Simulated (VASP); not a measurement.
# WO3: excitons from the Bethe-Salpeter equation, part 2 of 3

Wanted: the lowest vertical excitons of WO3 and its absorption. The cell has space group P4/ncc. The start is a cell from a database of measured crystal structures.

VASP 6.6.1, plane waves and PAW; the level of theory is named at each step.

So far. Step 2 (Ground state): The cell has a gap of 0.704 eV on mesh and path and a pressure of -5.1 GPa, which holds the misfit of the given cell and coordinates with this functional, and any error of cutoff, mesh and data sets. Spin-orbit coupling is left out, which can shift or reorder these edges. Forces of up to 1.1 eV/Å remain in these settings.

### Step 3. Empty bands

Level of this step: LDA, no spin polarisation; plane waves and PAW (W_sv_GW, O_GW) (VASP).

The next step needs empty bands that the ground-state run didn't converge, so the Hamiltonian is diagonalised exactly for NBANDS bands, in a single step. LOPTICS writes the k-derivatives of the orbitals (WAVEDER), which give the long-wavelength limit of the screening.

Contents of INCAR:

```
SYSTEM = WO3
PREC = Accurate
ENCUT = 440
ISMEAR = 0
SIGMA = 0.01
LREAL = .FALSE.
GGA = CA
NBANDS = 504
LASPH = .TRUE.
ALGO = Exact
NELM = 1
LWAVE = .TRUE.
LCHARG = .FALSE.
LOPTICS = .TRUE.
NEDOS = 1000
CSHIFT = 0.1
```

Contents of POSCAR:

```
WO3
1.0
    5.2885000000      0.0000000000      0.0000000000
    0.0000000000      5.2885000000      0.0000000000
    0.0000000000      0.0000000000      7.8626000000
W O
4 12
Direct
    0.5000000000      0.0000000000      0.2832000000
    0.0000000000      0.5000000000      0.2168000000
    0.0000000000      0.5000000000      0.7168000000
    0.5000000000      0.0000000000      0.7832000000
    0.2251000000      0.7749000000      0.2500000000
    0.7251000000      0.7251000000      0.2500000000
    0.7749000000      0.2251000000      0.2500000000
    0.2749000000      0.2749000000      0.2500000000
    0.2749000000      0.7251000000      0.7500000000
    0.7749000000      0.7749000000      0.7500000000
    0.7251000000      0.2749000000      0.7500000000
    0.2251000000      0.2251000000      0.7500000000
    0.5000000000      0.0000000000      0.0030000000
    0.0000000000      0.5000000000      0.4970000000
    0.0000000000      0.5000000000      0.9970000000
    0.5000000000      0.0000000000      0.5030000000
```

Contents of KPOINTS:

```
Automatic mesh
0
Gamma
4 4 2
0 0 0
```

Potentials, in the order of the species: W_sv_GW and O_GW (LDA family, release 64).

Started as:

```
mpirun -np 8 vasp_std
```

The log of the run:

```text
[banner, memory and clock lines left out]
running    8 mpi-ranks, on    1 nodes
 distrk:  each k-point on    8 cores,    1 groups
 distr:  one band on    1 cores,    8 groups

 POSCAR found type information on POSCAR W O
 POSCAR found :  2 types and      16 ions
 [... a notice as in an earlier step ...]

 LDA part: xc-table for (Slater(with rela. corr.)+CA(PZ))
 , standard interpolation
 found WAVECAR, reading the header
  number of bands has changed, file:    80 present:   504
  trying to continue reading WAVECAR, but it might fail
 POSCAR, INCAR and KPOINTS ok, starting setup
 FFT: planning ... GRIDC
 FFT: planning ... GRID_SOFT
 FFT: planning ... GRID
 reading WAVECAR
 random initialization beyond band           80
 the WAVECAR file was read successfully
 initial charge from wavefunction
 entering main loop
       N       E                     dE             d eps       ncg     rms          rms(c)
DIA:   1    -0.168028638197E+03   -0.16803E+03    0.00000E+00     0   0.000E+00
   1 F= -.16802864E+03 E0= -.16802864E+03  d E =-.238252E-20
 writing wavefunctions
 optical routines
 imaginary and real dielectric function
 recalculating local potential from charge density
 direction            1
 direction            2
 direction            3
```

The job ended after 13 min (8 MPI ranks of Intel Xeon Platinum 8488C (Sapphire Rapids), shared host; peak memory 7.6 GiB).

From OUTCAR (step 3):

```text
 Found     12 irreducible k-points:

   k-points           NKPTS =     12   k-points in BZ     NKDIM =     12   number of bands    NBANDS=    504

   NELECT =     128.0000    total number of electrons

 E-fermi :   1.7259

 k-point     1 :       0.0000    0.0000    0.0000
  band No.  band energies     occupation
    ...
     60       0.6896      2.00000
     61       1.4214      2.00000
     62       1.4214      2.00000
     63       1.6612      2.00000
     64       1.6617      2.00000
     65       2.3689      0.00000
     66       2.3760      0.00000
     67       3.3891      0.00000
     68       3.3891      0.00000
     69       5.6546      0.00000
    ...

 k-point     2 :       0.2500    0.0000    0.0000
  band No.  band energies     occupation
    ...
     60       0.6634      2.00000
     61       1.2803      2.00000
     62       1.3661      2.00000
     63       1.4490      2.00000
     64       1.4508      2.00000
     65       3.5313      0.00000
     66       3.5585      0.00000
     67       3.8878      0.00000
     68       4.0599      0.00000
     69       5.7640      0.00000
    ...

  Total       -9.7936996     -9.7936996     -1.4509841      0.0000000      0.0000000      0.0000000
  in kB      -71.3552874    -71.3552874    -10.5716321      0.0000000      0.0000000      0.0000000
  external PRESSURE =     -51.0940690 kB  Pullay stress =       0.0000000 kB

 POSITION                                       TOTAL-FORCE (eV/Angst)
 -----------------------------------------------------------------------------------
      2.64425      0.00000      2.22669         0.000000      0.000000     -1.032809
      0.00000      2.64425      1.70461         0.000000      0.000000      1.032809
      0.00000      2.64425      5.63591         0.000000      0.000000      1.032809
      2.64425      0.00000      6.15799         0.000000      0.000000     -1.032809
      1.19044      4.09806      1.96565         0.018719     -0.018719      0.000000
      3.83469      3.83469      1.96565         0.018719      0.018719      0.000000
      4.09806      1.19044      1.96565        -0.018719      0.018719      0.000000
      1.45381      1.45381      1.96565        -0.018719     -0.018719      0.000000
      1.45381      3.83469      5.89695        -0.018719      0.018719      0.000000
      4.09806      4.09806      5.89695        -0.018719     -0.018719      0.000000
      3.83469      1.45381      5.89695         0.018719     -0.018719      0.000000
      1.19044      1.19044      5.89695         0.018719      0.018719      0.000000
      2.64425      0.00000      0.02359         0.000000      0.000000      1.106394
      0.00000      2.64425      3.90771         0.000000      0.000000     -1.106394
      0.00000      2.64425      7.83901         0.000000      0.000000     -1.106394
      2.64425      0.00000      3.95489         0.000000      0.000000      1.106394
 -----------------------------------------------------------------------------------
    total drift:                                0.000000      0.000000      0.000000

  FREE ENERGIE OF THE ION-ELECTRON SYSTEM (eV)
  ---------------------------------------------------
  free  energy   TOTEN  =      -168.0286381967 eV

  energy  without entropy=     -168.0286381967  energy(sigma->0) =     -168.02863820

 plasma frequency squared (from intraband transitions) (eV^2)
  --------------------------------------------------------------------------------------
       0.000       0.000       0.000
       0.000       0.000      -0.000
       0.000       0.000       0.000

[... 8 parts as in an earlier step ...]

[... 5 further parts left out ...]
```

The gap is read on the k-mesh alone, so it is an upper bound where the band edges lie off the mesh.

A gap read on the k-mesh alone can miss the band edges.

This step gave:

```
gap on the k-mesh              : 0.706 eV
least direct gap on the k-mesh : 0.7072 eV
```

WAVECAR now holds 504 bands for 128 electrons. Its independent-particle dielectric tensor has xx, yy, zz = 9.6, 9.6, 6.1 on this mesh, which isn't tested for convergence in mesh or bands and lacks local fields.

### Step 4. G0W0

This step: G0W0 on LDA, no spin polarisation; plane waves and PAW (W_sv_GW, O_GW) (VASP 6.6.1).

G0W0 keeps orbitals and screening fixed and shifts each of the lowest NBANDSGW levels once. LWAVE keeps the quasiparticle levels in WAVECAR, and the W files hold the screened interaction for the next step.

Contents of INCAR:

```
SYSTEM = WO3
PREC = Accurate
ENCUT = 440
ISMEAR = 0
SIGMA = 0.01
LREAL = .FALSE.
GGA = CA
NBANDS = 504
LASPH = .TRUE.
ALGO = EVGW0
NELMGW = 1
ENCUTGW = 100
NOMEGA = 48
PRECFOCK = Fast
NBANDSGW = 72
LWAVE = .TRUE.
LCHARG = .FALSE.
```

POSCAR is that of step 3.

KPOINTS is that of step 3.

Started as:

```
mpirun -np 8 vasp_std
```

The log of the run:

```text
[banner, memory and clock lines left out]
running    8 mpi-ranks, on    1 nodes
 distrk:  each k-point on    8 cores,    1 groups
 distr:  one band on    1 cores,    8 groups

 POSCAR found type information on POSCAR W O
 POSCAR found :  2 types and      16 ions
 [... a notice as in an earlier step ...]

|                                                                             |
|           W    W    AA    RRRRR   N    N  II  N    N   GGGG   !!!           |
|           W    W   A  A   R    R  NN   N  II  NN   N  G    G  !!!           |
|           W    W  A    A  R    R  N N  N  II  N N  N  G       !!!           |
|           W WW W  AAAAAA  RRRRR   N  N N  II  N  N N  G  GGG   !            |
|           WW  WW  A    A  R   R   N   NN  II  N   NN  G    G                |
|           W    W  A    A  R    R  N    N  II  N    N   GGGG   !!!           |
|                                                                             |
|     The default for ENCUTGWSOFT is different in this version of VASP.       |
|     please manually set ENCUTGWSOFT =100 in the INCAR file.                 |
|                                                                             |

 LDA part: xc-table for (Slater(with rela. corr.)+CA(PZ))
 , standard interpolation
 found WAVECAR, reading the header
 POSCAR, INCAR and KPOINTS ok, starting setup
 FFT: planning ... GRIDC
 FFT: planning ... GRID_SOFT
 FFT: planning ... GRID
 reading WAVECAR
 the WAVECAR file was read successfully
 initial charge from wavefunction
 available memory per node:     63.38 GB, setting MAXMEM to     64905

 The Fermi energy was updated, please check that it is located mid-gap
 values below the HOMO (VB) or above the LUMO (CB) will cause erroneous energies
 E-fermi :   2.0159

 calculate exact exchange contribution
 the WAVEDER file was read successfully
|                                                                             |
|           W    W    AA    RRRRR   N    N  II  N    N   GGGG   !!!           |
|           W    W   A  A   R    R  NN   N  II  NN   N  G    G  !!!           |
|           W    W  A    A  R    R  N N  N  II  N N  N  G       !!!           |
|           W WW W  AAAAAA  RRRRR   N  N N  II  N  N N  G  GGG   !            |
|           WW  WW  A    A  R   R   N   NN  II  N   NN  G    G                |
|           W    W  A    A  R    R  N    N  II  N    N   GGGG   !!!           |
|                                                                             |
|     Automatic setting of frequency mesh for GW failed. Frequency mesh       |
|     properly not suitable for determining QP energies. Consider             |
|     increasing number of kpoints.                                           |
|                                                                             |

energies w=
    0.000    0.000    1.072    0.000    2.139    0.000    3.199    0.000
    4.247    0.000    5.281    0.000    6.299    0.000    7.299    0.000
    8.281    0.000    9.245    0.000   10.193    0.000   11.125    0.000
   12.043    0.000   12.950    0.000   13.848    0.000   14.740    0.000
   15.629    0.000   16.518    0.000   17.411    0.000   18.312    0.000
   19.224    0.000   20.153    0.000   21.102    0.000   22.078    0.000
   23.087    0.000   24.136    0.000   25.231    0.000   26.383    0.000
   27.602    0.000   28.900    0.000   30.293    0.000   31.798    0.000
   33.437    0.000   35.237    0.000   37.233    0.000   39.467    0.000
   41.994    0.000   44.887    0.000   48.242    0.000   52.192    0.000
   56.921    0.000   62.695    0.000   69.912    0.000   79.198    0.000
   91.585    0.000  108.920    0.000  134.860    0.000  177.794    0.000
 responsefunction array rank=     520
 LDA part: xc-table for (Slater(with rela. corr.)+CA(PZ))
 , standard interpolation

 min. memory requirement per mpi rank    619.1 MB, per node   4952.6 MB

 allocating   6 responsefunctions rank=   520
 shmem allocating  48 responsefunctions rank=   520
 response function shared by NCSHMEM nodes    1
 Doing            6  frequencies on each core in blocks of           48
NQ=   1    0.0000    0.0000    0.0000,
|.........|.........|.........|.........|.........|.........|.........|.........
 performed       2673000 updates of chi_q(r,r)
[... 17 lines left out ...]
NQ=   6    0.5000    0.5000    0.0000,
|.........|.........|.........|.........|.........|.........|.........|.........
 performed      20971000 updates of chi_q(r,r)
 total number of BLAS operations      42408.61 Gflops
NQ=   7    0.0000    0.0000    0.5000,
|.........|.........|.........|.........|.........|.........|.........|.........
 performed      23644000 updates of chi_q(r,r)
 total number of BLAS operations      47754.91 Gflops
NQ=   8    0.2500    0.0000    0.5000,
|.........|.........|.........|.........|.........|.........|.........|.........
 performed      27768000 updates of chi_q(r,r)
 total number of BLAS operations      56004.25 Gflops
NQ=   9    0.5000    0.0000    0.5000,
|.........|.........|.........|.........|.........|.........|.........|.........
 performed      31021000 updates of chi_q(r,r)
 total number of BLAS operations      62511.77 Gflops
NQ=  10    0.2500    0.2500    0.5000,
|.........|.........|.........|.........|.........|.........|.........|.........
 performed      35145000 updates of chi_q(r,r)
 total number of BLAS operations      70761.12 Gflops
NQ=  11    0.5000    0.2500    0.5000,
|.........|.........|.........|.........|.........|.........|.........|.........
 performed      39269000 updates of chi_q(r,r)
 total number of BLAS operations      79010.46 Gflops
NQ=  12    0.5000    0.5000    0.5000,
|.........|.........|.........|.........|.........|.........|.........|.........
 performed      41942000 updates of chi_q(r,r)
 total number of BLAS operations      84271.57 Gflops
 resolving degeneracies of screened two electron integrals

 calculate QP shifts <psi_nk| G(iteration)W_0 |psi_nk>: iteration 1
 writing wavefunctions
 entering main loop
```

The job ended after 37 min (8 MPI ranks; peak memory 5.1 GiB).

OUTCAR, selected parts (step 4):

```text
 Found     12 irreducible k-points:

   k-points           NKPTS =     12   k-points in BZ     NKDIM =     32   number of bands    NBANDS=    504

   NELECT =     128.0000    total number of electrons

 E-fermi :   2.0159

 QP shifts <psi_nk| G(iteration)W_0 |psi_nk>: iteration 1
 for sc-GW calculations column KS-energies equals QP-energies in previous step
 and V_xc(KS)=  KS-energies - (<T + V_ion + V_H > + <T+V_H+V_ion>^1  + <V_x>^1)
 k-point   1 :       0.0000    0.0000    0.0000
  band No.  KS-energies  QP-energies   sigma(KS)   V_xc(KS)     V^pw_x(r,r')   Z            occupation Imag(sigma)
    ...
     61       1.4214       1.2476     -20.4500     -20.2124     -24.9071       0.7317       2.0000       0.4879
     62       1.4214       1.2476     -20.4500     -20.2124     -24.9071       0.7317       2.0000       0.4879
     63       1.6615       1.5792     -20.3502     -20.2373     -24.9422       0.7288       2.0000       0.4956
     64       1.6615       1.5792     -20.3502     -20.2373     -24.9422       0.7288       2.0000       0.4956
     65       2.3689       3.5531     -14.7525     -16.2395     -11.2949       0.7964       0.0000      -0.2726
     66       2.3760       3.5602     -14.7141     -16.2014     -11.2370       0.7962       0.0000      -0.2744
     67       3.3891       4.7041     -15.1198     -16.7890     -11.8587       0.7878       0.0000      -0.2899
     68       3.3891       4.7041     -15.1198     -16.7890     -11.8587       0.7878       0.0000      -0.2899
    ...

 k-point   2 :       0.2500    0.0000    0.0000
  band No.  KS-energies  QP-energies   sigma(KS)   V_xc(KS)     V^pw_x(r,r')   Z            occupation Imag(sigma)
    ...
     61       1.2803       1.0786     -20.3448     -20.0688     -24.8511       0.7311       2.0000       0.5001
     62       1.3661       1.1844     -20.4350     -20.1865     -24.9276       0.7310       2.0000       0.4938
     63       1.4499       1.3426     -20.1897     -20.0423     -24.7656       0.7281       2.0000       0.5054
     64       1.4499       1.3426     -20.1897     -20.0423     -24.7656       0.7281       2.0000       0.5054
     65       3.5313       4.7580     -15.7667     -17.3406     -12.6261       0.7794       0.0000      -0.2924
     66       3.5585       4.7827     -15.8154     -17.3880     -12.6815       0.7784       0.0000      -0.2934
     67       3.8878       5.2295     -15.4864     -17.2025     -12.2112       0.7818       0.0000      -0.3095
     68       4.0599       5.4043     -15.7492     -17.4748     -12.5700       0.7791       0.0000      -0.3113
    ...

 k-point   3 :       0.5000    0.0000    0.0000
  band No.  KS-energies  QP-energies   sigma(KS)   V_xc(KS)     V^pw_x(r,r')   Z            occupation Imag(sigma)
    ...
     61       0.9961       0.8441     -19.8823     -19.6738     -24.4201       0.7290       2.0000       0.5295
     62       0.9961       0.8441     -19.8823     -19.6738     -24.4201       0.7290       2.0000       0.5295
     63       1.1409       0.9479     -20.1699     -19.9057     -24.7020       0.7306       2.0000       0.5129
     64       1.1409       0.9479     -20.1699     -19.9057     -24.7020       0.7306       2.0000       0.5129
     65       4.9298       6.3439     -16.0623     -17.8876     -12.5100       0.7747       0.0000      -0.3797
     66       4.9298       6.3439     -16.0623     -17.8876     -12.5100       0.7747       0.0000      -0.3797
     67       5.0512       6.4733     -16.2490     -18.0931     -12.6185       0.7711       0.0000      -0.4034
     68       5.0512       6.4733     -16.2490     -18.0931     -12.6185       0.7711       0.0000      -0.4034
    ...

[... 8 parts as in an earlier step ...]

[... 5 further parts left out ...]
```

Numbers from this step:

```
quasiparticle gap on the mesh                 : 1.973 eV
smallest direct quasiparticle gap on the mesh : 1.974 eV
gap of the starting orbitals on the mesh      : 0.706 eV
```

GW takes the gap from 0.706 to 1.973 eV. Spin-orbit coupling is left out. The value holds for 504 bands, ENCUTGW = 100 eV and this mesh, and isn't shown to be converged in them. VASP warns that the automatic setting of its frequency mesh failed and advises more k points, so the value is in doubt.

### Correction: the frequency grid was too coarse

The log of the run of step 4 holds a warning that should have been acted on:

```text
 -----------------------------------------------------------------------------
|                                                                             |
|           W    W    AA    RRRRR   N    N  II  N    N   GGGG   !!!           |
|           W    W   A  A   R    R  NN   N  II  NN   N  G    G  !!!           |
|           W    W  A    A  R    R  N N  N  II  N N  N  G       !!!           |
|           W WW W  AAAAAA  RRRRR   N  N N  II  N  N N  G  GGG   !            |
|           WW  WW  A    A  R   R   N   NN  II  N   NN  G    G                |
|           W    W  A    A  R    R  N    N  II  N    N   GGGG   !!!           |
|                                                                             |
|     Automatic setting of frequency mesh for GW failed. Frequency mesh       |
|     properly not suitable for determining QP energies. Consider             |
|     increasing number of kpoints.                                           |
|                                                                             |
 -----------------------------------------------------------------------------
```

The input set NOMEGA = 48 and nothing else about the grid, which reaches 178 eV with a spacing of 0.95 eV near 10 eV. Its first step, 1.07 eV, is too large beside a starting gap of 0.71 eV. The warning suggests more k points, but the grid itself can be refined on the same mesh. Unless CSHIFT is set, fewer frequencies also mean a wider broadening of the response, and a wide broadening shifts the quasiparticle levels.

The cure is more frequencies, with the end of the grid's dense part (OMEGAMAX) set by hand. CSHIFT is fixed as well, or the broadening would change with every grid. After a fresh ground state and empty bands, the GW step runs with these changes:

```diff
-NOMEGA = 48
+NOMEGA = 384
+MAXMEM = 1400
+OMEGAMAX = 30
+CSHIFT = 0.2
```

MAXMEM only caps each rank's memory. Started by `mpirun -np 28 vasp_std`, it gives these band edges in OUTCAR:

```text
 k-point   7 :       0.0000    0.0000    0.5000
  band No.  KS-energies  QP-energies   sigma(KS)   V_xc(KS)     V^pw_x(r,r')   Z            occupation Imag(sigma)
    ...
     64       1.6629       1.7617     -20.0996     -20.2408     -24.9496       0.6998       2.0000       0.0564
    ...
 k-point   1 :       0.0000    0.0000    0.0000
  band No.  KS-energies  QP-energies   sigma(KS)   V_xc(KS)     V^pw_x(r,r')   Z            occupation Imag(sigma)
    ...
     65       2.3689       3.4026     -14.9052     -16.2395     -11.2949       0.7747       0.0000      -0.0463
```

The series that tests it:

| run | NOMEGA | OMEGAMAX (eV) | CSHIFT (eV) | spacing near 10 eV (eV) | grid warning | gap (eV) | wall time |
| --- | --- | --- | --- | --- | --- | --- | --- |
| first run | 48 | default | default | 0.95 | yes | 1.973 | 37 min |
| the same again | 48 | default | default | 0.95 | yes | 1.973 | 9.7 min |
| test | 192 | 30 | 0.4 | 0.26 | no | 1.669 | 13 min |
| test | 192 | 30 | 0.2 | 0.26 | no | 1.638 | 12 min |
| rerun | 384 | 30 | 0.2 | 0.15 | no | 1.641 | 16 min |

Doubling the grid from 192 to 384 points moves the gap by 3 meV, and the warning is gone. Halving the broadening from 0.4 to 0.2 eV moves it by 31 meV. So the frequency integration is now good to about 0.03 eV. The first run was on 8 MPI ranks of Intel Xeon Platinum 8488C (Sapphire Rapids), shared host. The new runs used another build of VASP 6.6.1, on 28 MPI ranks of AMD EPYC (Zen 3) in a virtual machine, shared host.

The quasiparticle gap on this mesh is 1.64 eV, not 1.97 eV: the first grid put it 0.33 eV (20 %) too high. The GW correction to the starting gap is +0.93 eV in place of +1.27 eV. Any other number above that rests on the quasiparticle levels is still that of the coarse grid. The reruns keep the bands, response cutoff and k mesh of the first, so they say nothing about convergence in those.

[end of part 2 of 3]

[Lines on the potential files, build, host, timing and source positions are cut from VASP's logs without a mark.]

[Logs are printed without paths, hosts, clocks, repeated set-up lines and the standing remarks that a program may print on its own settings, such as how far it seeks lower states.]

[Hosts, paths, dates, database ids (printed as entryN), source tags and the programs' standing remarks are cut or masked in the printed files.]

[Pressures printed for these runs are not shown converged in the cutoff: they can be off by several GPa and have the wrong sign.]

[In band tables of VASP the shares of atoms and orbitals are scaled to a sum of 1 inside the atoms' spheres.]
